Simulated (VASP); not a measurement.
# Te2Pd (Merenskyite): input slips in a phonon run and what they do, part 2 of 2

Aim: see how common mistakes in a phonon run show up, on Te2Pd (Merenskyite). The starting structure is a measured crystal structure from the Crystallography Open Database.

VASP 6.6.1.

Results so far: reference Eu 189.4 cm⁻¹; finite displacements, else as the reference Eu 189.4 cm⁻¹.

The database entry behind the starting cell has ideal inner coordinates that were not refined, so it need not match the best structure at ambient conditions.

### 4. Modes with a structure that was not relaxed

Level of this step: LDA; plane waves and PAW (Te, Pd) (VASP).

A slip made on purpose: a structure that was not relaxed. Against step 2 the input has another starting structure (also changed: NELM).

INCAR

```
SYSTEM = Te2Pd
PREC = Accurate
ENCUT = 450
EDIFF = 1E-08
NELM = 60
ISMEAR = 1
SIGMA = 0.15
LREAL = .FALSE.
ALGO = Normal
GGA = CA
NBANDS = 17
LORBIT = 11
LWAVE = .FALSE.
LCHARG = .FALSE.
KPAR = 2
IBRION = 8
ISIF = 2
```

POSCAR

```
Te2Pd
1.0
    4.0365000000      0.0000000000      0.0000000000
   -2.0182500000      3.4957115424      0.0000000000
    0.0000000000      0.0000000000      5.1262000000
Te Pd
2 1
Direct
    0.6666666667      0.3333333333      0.7500000000
    0.3333333333      0.6666666667      0.2500000000
    0.0000000000      0.0000000000      0.0000000000
```

KPOINTS

```
Automatic mesh
0
Gamma
10 10 8
0 0 0
```

The projector-augmented-wave data sets are Te and Pd (LDA family, release 64).

Launch:

```console
> mpirun -np 2 vasp_std
```

Log:

```text
[... set-up lines as in an earlier step ...]
 entering main loop
       N       E                     dE             d eps       ncg     rms          rms(c)
DAV:   1     0.972869772450E+02    0.97287E+02   -0.84684E+03  3196   0.975E+02
DAV:   2    -0.114431421251E+02   -0.10873E+03   -0.10608E+03  3965   0.198E+02
DAV:   3    -0.154557315767E+02   -0.40126E+01   -0.39777E+01  3821   0.398E+01
DAV:   4    -0.155142338083E+02   -0.58502E-01   -0.58490E-01  4401   0.506E+00
[...]
DAV:  13    -0.152051860105E+02    0.10655E-06   -0.30950E-06  3535   0.156E-02    0.881E-03
DAV:  14    -0.152051859361E+02    0.74361E-07   -0.48426E-07  3517   0.707E-03    0.313E-03
DAV:  15    -0.152051859408E+02   -0.46384E-08   -0.36970E-08  3557   0.163E-03
   1 F= -.15205186E+02 E0= -.15205497E+02  d E =0.932750E-03
 Linear response reoptimize wavefunctions to high precision
DAV:   1    -0.152051859389E+02    0.18690E-08   -0.33715E-09  2658   0.571E-04
DAV:   2    -0.152051859390E+02   -0.58890E-10   -0.32402E-10  1745   0.124E-04
 Linear response DOF=           4
 Linear response progress:
[...]
RMM:  13    -0.256994561017E+00   -0.46730E-07   -0.25406E-09 13780   0.304E-05    0.629E-07
RMM:  14    -0.256994547531E+00    0.13486E-07   -0.17884E-09 12264   0.248E-05    0.361E-07
RMM:  15    -0.256994541268E+00    0.62634E-08   -0.20093E-09  8175   0.237E-05    0.730E-08
 first order change of Fermi-energy  -0.46452E-04
 force on displaced ion       3 direction 1 : -10.880   0.000   0.000
 Linear response progress:
  Degree of freedom:   4/  4
       N       E                     dE             d eps       ncg     rms          rms(c)
RMM:   1    -0.269110516519E+00   -0.26911E+00   -0.27411E-01  5452   0.339E+00
RMM:   2    -0.264513421229E+00    0.45971E-02   -0.65819E-03  4805   0.527E-01    0.160E-01
RMM:   3    -0.264595760055E+00   -0.82339E-04   -0.24135E-04  5157   0.108E-01    0.910E-02
RMM:   4    -0.265006513213E+00   -0.41075E-03   -0.39553E-04  5249   0.108E-01    0.173E-02
[...]
RMM:  12    -0.264934608516E+00   -0.25564E-07   -0.40114E-09  5732   0.421E-05    0.627E-06
RMM:  13    -0.264934648549E+00   -0.40033E-07   -0.63482E-09  5729   0.376E-05    0.117E-06
RMM:  14    -0.264934649959E+00   -0.14104E-08   -0.40001E-09  5341   0.312E-05    0.911E-07
 first order change of Fermi-energy  -0.30062E-03
 force on displaced ion       3 direction 3 :   0.000  -0.000  -9.004
 Linear response finished
```

Elapsed: 10 min, on 2 MPI ranks of AMD EPYC 7R43, shared host; peak memory 1.6 GiB.

Parts of OUTCAR (step 4):

```text
  Total        0.1718429      0.1718429      0.2568990      0.0000000      0.0000000      0.0000000
  in kB        3.8063263      3.8063263      5.6903224      0.0000000      0.0000000      0.0000000
  external PRESSURE =       4.4343250 kB  Pullay stress =       0.0000000 kB

 POSITION                                       TOTAL-FORCE (eV/Angst)
 -----------------------------------------------------------------------------------
      2.01825      1.16524      3.84465        -0.000000      0.000000     -0.584095
     -0.00000      2.33047      1.28155         0.000000      0.000000      0.584095
      0.00000      0.00000      0.00000        -0.000000      0.000000      0.000000
 -----------------------------------------------------------------------------------
    total drift:                               -0.000000     -0.000000     -0.000000

[... 1 part as in an earlier step ...]

[... 1 further part left out ...]
```

With a structure that was not relaxed the modes are Eu 198.5, A2u 180.6, A1g 145.9, Eg 102.4 cm⁻¹; the largest shift is +31.7 cm⁻¹, in Eg, from the reference.

### 5. Modes with perturbation theory asked for with a meta-GGA

A slip made on purpose: perturbation theory asked for with a meta-GGA. Against step 2 the input has METAGGA = R2SCAN, LASPH = .TRUE. and no GGA (also changed: NELM).

Changes to INCAR since step 4:

```diff
@@ -9,3 +9,2 @@
 ALGO = Normal
-GGA = CA
 NBANDS = 17
@@ -17 +16,3 @@
 ISIF = 2
+METAGGA = R2SCAN
+LASPH = .TRUE.
```

POSCAR

```
Te2Pd
1.0
    4.0069624687      0.0000000000      0.0000000000
   -2.0034812343      3.4701312899      0.0000000000
    0.0000000000      0.0000000000      5.0550137744
Te Pd
2 1
Direct
    0.6666666667      0.3333333333      0.7328650485
    0.3333333333      0.6666666667      0.2671349515
    0.0000000000      0.0000000000      0.0000000000
```

KPOINTS is that of step 4.

Launch:

```console
> mpirun -np 2 vasp_std
```

Log:

```text
[banner, memory and clock lines left out]
running    2 mpi-ranks, on    1 nodes
[...]
|                                                                             |
|               ----> ADVICE to this user running VASP <----                  |
|                                                                             |
|     You enforced a specific xc type in the INCAR file but a different       |
|     [... a line on the potential file left out ...]
|     I HOPE YOU KNOW WHAT YOU ARE DOING!                                     |
|                                                                             |

 LDA part: xc-table for (None), standard interpolation
 POSCAR, INCAR and KPOINTS ok, starting setup
[...]
entering main loop
       N       E                     dE             d eps       ncg     rms          rms(c)
DAV:   1    -0.108210121702E+04   -0.10821E+04   -0.87331E+03  3196   0.101E+03
DAV:   2    -0.119572177024E+04   -0.11362E+03   -0.11056E+03  3996   0.207E+02
[...]
1 F= -.11950578E+04 E0= -.11950570E+04  d E =-.258848E-02
|                                                                             |
|     EEEEEEE  RRRRRR   RRRRRR   OOOOOOO  RRRRRR      ###     ###     ###     |
|     E        R     R  R     R  O     O  R     R     ###     ###     ###     |
|     E        R     R  R     R  O     O  R     R     ###     ###     ###     |
|     EEEEE    RRRRRR   RRRRRR   O     O  RRRRRR       #       #       #      |
|     E        R   R    R   R    O     O  R   R                               |
|     E        R    R   R    R   O     O  R    R      ###     ###     ###     |
|     EEEEEEE  R     R  R     R  OOOOOOO  R     R     ###     ###     ###     |
|                                                                             |
|     You have switched on METAGGA and linear-response routines. This         |
|     combination is currently not supported. If you have selected            |
|     LEPSILON=.TRUE., you can try using LCALCEPS=.TRUE. instead. In all      |
|     other cases, VASP will stop. SOOO sorry...                              |
|                                                                             |
|       ---->  I REFUSE TO CONTINUE WITH THIS SICK JOB ... BYE!!! <----       |
|                                                                             |

1
1
```

It took 5.5 min on 2 MPI ranks.

VASP stopped with this message: “You have switched on METAGGA and linear-response routines. This combination is currently not supported. If you have selected LEPSILON=.TRUE., you can try using LCALCEPS=.TRUE. instead”.

### 6. Modes with one-sided displacements

A slip made on purpose: one-sided displacements. Against step 2 the input has IBRION = 6, NFREE = 1 and POTIM = 0.015 (also changed: NELM and NSW).

Changes to INCAR since step 5:

```diff
@@ -9,2 +9,3 @@
 ALGO = Normal
+GGA = CA
 NBANDS = 17
@@ -14,5 +15,6 @@
 KPAR = 2
-IBRION = 8
+IBRION = 6
+NFREE = 1
+POTIM = 0.015
+NSW = 1
 ISIF = 2
-METAGGA = R2SCAN
-LASPH = .TRUE.
```

POSCAR is that of step 5.

KPOINTS is that of step 5.

Launch:

```console
> mpirun -np 2 vasp_std
```

Log:

```text
[... set-up lines as in an earlier step ...]
 entering main loop
       N       E                     dE             d eps       ncg     rms          rms(c)
[... 15 cycles as in an earlier step ...]
   1 F= -.15253748E+02 E0= -.15253119E+02  d E =-.188657E-02
[...]
2 F= -.15253338E+02 E0= -.15252735E+02  d E =-.180969E-02
[...]
3 F= -.15252984E+02 E0= -.15252389E+02  d E =-.178486E-02
[...]
4 F= -.15252634E+02 E0= -.15252004E+02  d E =-.188974E-02
[...]
5 F= -.15252786E+02 E0= -.15252157E+02  d E =-.188525E-02
 Finite differences progress:
  Degree of freedom:   4/  4
  Displacement:        1/  1
  Total:               4/  4
```

The job ended after 4.7 min (2 MPI ranks; peak memory 0.96 GiB).

From OUTCAR (step 6):

```text
  Total        0.0010510      0.0010510     -0.0018871      0.0000000      0.0000000      0.0000000
  in kB        0.0239579      0.0239579     -0.0430143      0.0000000      0.0000000      0.0000000
  external PRESSURE =       0.0016338 kB  Pullay stress =       0.0000000 kB

 POSITION                                       TOTAL-FORCE (eV/Angst)
 -----------------------------------------------------------------------------------
      2.00348      1.15671      3.70464        -0.000000      0.000000      0.063397
     -0.00000      2.31342      1.35037        -0.000000      0.000000      0.065077
      0.00000      0.00000      0.01500         0.000000      0.000000     -0.128474
 -----------------------------------------------------------------------------------
    total drift:                                0.000025     -0.000000      0.000084

  FREE ENERGIE OF THE ION-ELECTRON SYSTEM (eV)
  ---------------------------------------------------
  free  energy   TOTEN  =       -15.2527855897 eV

  energy  without entropy=      -15.2509003438  energy(sigma->0) =      -15.25215717

[... 2 parts as in an earlier step ...]

[... 1 further part left out ...]
[key lines of the parts left out:]
E-fermi :   8.6302
```

With one-sided displacements the modes are Eu 189.4, A2u 176.5, A1g 140.8, Eg 70.9 cm⁻¹; the largest shift is +0.9 cm⁻¹, in A1g, from finite displacements, else as the reference.

### 7. Modes with a loose electronic threshold

A slip made on purpose: a loose electronic threshold. Against step 2 the input has EDIFF = 1E-04, IBRION = 6, NFREE = 2 and POTIM = 0.015 (also changed: NELM and NSW).

Changes to INCAR since step 6:

```diff
@@ -3,3 +3,3 @@
 ENCUT = 450
-EDIFF = 1E-08
+EDIFF = 1E-04
 NELM = 60
@@ -16,3 +16,3 @@
 IBRION = 6
-NFREE = 1
+NFREE = 2
 POTIM = 0.015
```

POSCAR is that of step 6.

KPOINTS is that of step 6.

Launch:

```console
> mpirun -np 2 vasp_std
```

Log:

```text
[... set-up lines as in an earlier step ...]
 entering main loop
       N       E                     dE             d eps       ncg     rms          rms(c)
[... 10 cycles as in an earlier step ...]
DAV:  11    -0.152537477150E+02    0.30733E-04   -0.18428E-04  2802   0.938E-02
   1 F= -.15253748E+02 E0= -.15253119E+02  d E =-.188566E-02
[... from here on, the cycles between the ionic steps are left out ...]
   2 F= -.15253338E+02 E0= -.15252735E+02  d E =-.180949E-02
   3 F= -.15253338E+02 E0= -.15252736E+02  d E =-.180770E-02
   4 F= -.15252995E+02 E0= -.15252399E+02  d E =-.178753E-02
   5 F= -.15253010E+02 E0= -.15252330E+02  d E =-.203822E-02
   6 F= -.15252702E+02 E0= -.15252071E+02  d E =-.189113E-02
   7 F= -.15252635E+02 E0= -.15252004E+02  d E =-.189018E-02
   8 F= -.15252874E+02 E0= -.15252246E+02  d E =-.188649E-02
   9 F= -.15252789E+02 E0= -.15252160E+02  d E =-.188682E-02
 Finite differences progress:
  Degree of freedom:   4/  4
  Displacement:        2/  2
  Total:               8/  8
```

The job ended after 3.4 min (2 MPI ranks; peak memory 1.2 GiB; 6.7 min of CPU time).

OUTCAR, selected parts (step 7):

```text
  Total       -0.0232329     -0.0232329     -0.0300584     -0.0000000      0.0000000      0.0000000
  in kB       -0.5295795     -0.5295795     -0.6851613     -0.0000000      0.0000000      0.0000000
  external PRESSURE =      -0.5814401 kB  Pullay stress =       0.0000000 kB

 POSITION                                       TOTAL-FORCE (eV/Angst)
 -----------------------------------------------------------------------------------
      2.00348      1.15671      3.70464         0.000000      0.000000     -0.060556
     -0.00000      2.31342      1.35037         0.000000     -0.000000     -0.060158
      0.00000      0.00000     -0.01500        -0.000000     -0.000000      0.120713
 -----------------------------------------------------------------------------------
    total drift:                                0.000993     -0.000000     -0.010164

  FREE ENERGIE OF THE ION-ELECTRON SYSTEM (eV)
  ---------------------------------------------------
  free  energy   TOTEN  =       -15.2527885492 eV

  energy  without entropy=      -15.2509017302  energy(sigma->0) =      -15.25215961

[... 2 parts as in an earlier step ...]

[... 1 further part left out ...]
[key lines of the parts left out:]
E-fermi :   8.6305
```

With a loose electronic threshold the modes are Eu 189.9, A2u 172.3, A1g 138.5, Eg 70.9 cm⁻¹; the largest shift is -3.8 cm⁻¹, in A2u, from finite displacements, else as the reference.

### 8. The runs compared

| run | ended | Eu | A2u | A1g | Eg | method | core minutes |
| --- | --- | --- | --- | --- | --- | --- | --- |
| reference | converged | 189.4 | 176.1 | 140.0 | 70.7 | perturbation theory | 20.1 |
| finite displacements, else as the reference | converged | 189.4 | 176.1 | 139.9 | 70.9 | finite displacements | 17.8 |
| a structure that was not relaxed | converged | 198.5 | 180.6 | 145.9 | 102.4 | perturbation theory | 20.8 |
| perturbation theory asked for with a meta-GGA | stopped by VASP | - | - | - | - | perturbation theory | 11.1 |
| one-sided displacements | converged | 189.4 | 176.5 | 140.8 | 70.9 | finite displacements | 9.37 |
| a loose electronic threshold | converged | 189.9 | 172.3 | 138.5 | 70.9 | finite displacements | 6.73 |

Modes are in cm⁻¹, degenerate ones as one, matched between runs by symmetry and order. A number in brackets counts the listed modes of one symmetry from the lowest. The symmetry labels come from an automatic analysis and can be wrong where levels nearly coincide. Core minutes are wall time times ranks of the run shown, on a shared host.

### 9. Summary of results

```json
{"Eu, reference": "189.4 cm⁻¹", "Eg, reference": "70.7 cm⁻¹", "Eu, finite displacements, else as the reference": "189.4 cm⁻¹", "Eg, finite displacements, else as the reference": "70.9 cm⁻¹", "Eu, a structure that was not relaxed": "198.5 cm⁻¹", "Eg, a structure that was not relaxed": "102.4 cm⁻¹", "Eu, one-sided displacements": "189.4 cm⁻¹", "Eg, one-sided displacements": "70.9 cm⁻¹", "Eu, a loose electronic threshold": "189.9 cm⁻¹", "Eg, a loose electronic threshold": "70.9 cm⁻¹", "run with perturbation theory asked for with a meta-GGA": "stopped by VASP"}
```

In words: VASP stopped by itself in the run with perturbation theory asked for with a meta-GGA. Finished, but with signs in the output that stand out against the reference: a structure that was not relaxed, with modes off by up to +32 cm⁻¹, in Eg (signs: a pressure of 0.4 GPa on the undisplaced cell and forces of up to 0.58 eV/Å on the undisplaced atoms); a loose electronic threshold, with modes off by up to -3.8 cm⁻¹, in A2u (signs: a translation at -2 cm⁻¹ instead of zero). Little came of one-sided displacements in this material. Runs with finite displacements are held against the sound run of that kind. Further runs on this material are not shown.

### Going back: too coarse a k mesh for the modes

The reference modes, of the phonon run of Te2Pd at LDA with a volume of 23.43 Å³ an atom, a 10×10×8 mesh, ENCUT = 450 and EDIFF = 1e-08, come from a 10×10×8 mesh. Force constants can need a much denser mesh than the energy does, above all for a soft mode, which is a small difference of large terms, or where a displacement moves states near the Fermi level. VASP doesn't warn of that.

Below, "first run" is the phonon run of Te2Pd at LDA with a volume of 23.43 Å³ an atom, a 10×10×8 mesh, ENCUT = 450 and EDIFF = 1e-08, whose input and log are not printed here. The reruns have denser meshes. Changes from the first run's INCAR to the rerun's:

```diff
-KPAR = 2
```

The rerun's KPOINTS:

```
Automatic mesh
0
Gamma
26 26 18
0 0 0
```

KPAR sets how the ranks divide the work, and VASP may round the number of bands up to suit it. The runs side by side (optical modes are numbered from each first run's own lowest and followed by their patterns; imaginary ones are negative):

| run | k mesh | optical mode 1 (cm⁻¹) | optical mode 3 (cm⁻¹) | optical mode 4 (cm⁻¹) | wall time |
| --- | --- | --- | --- | --- | --- |
| first run | 10×10×8 | 70.7 | 140.0 | 176.1 | 10 min on 2 ranks |
| the same again | 10×10×8 | 70.7 | 140.0 | 176.1 | 3.1 min on 4 ranks |
| test | 14×14×10 | 76.7 | 138.0 | 175.8 | 8.9 min on 4 ranks |
| test | 18×18×12 | 83.1 | 139.7 | 176.2 | 9.6 min on 8 ranks |
| test | 22×22×14 | 84.1 | 139.6 | 175.9 | 30 min on 8 ranks |
| rerun | 26×26×18 | 83.1 | 139.0 | 175.9 | 53 min on 4 ranks |

The last three rows agree within 1.1 cm⁻¹, though the series still drifts, so more may remain. The first run was on 2 MPI ranks of AMD EPYC 7R43 (Zen 3), shared host. The later ones used another build of VASP 6.6.1, on AMD EPYC (Zen 3 and Zen 4) in virtual machines on shared hosts, so their times compare only roughly.

Optical mode 1 goes from 70.7 to 83.1 cm⁻¹ (+17.6 %). The rerun replaces the reference's values. Runs above that weren't repeated still carry their own mesh's error, and shouldn't be taken as converged.

[Lines on the potential files, build, host, timing and source positions are cut from VASP's logs without a mark.]

[Logs are printed without paths, hosts, clocks, repeated set-up lines and the standing remarks that a program may print on its own settings, such as how far it seeks lower states.]

[Hosts, paths, dates, database ids (printed as entryN), source tags and the programs' standing remarks are cut or masked in the printed files.]
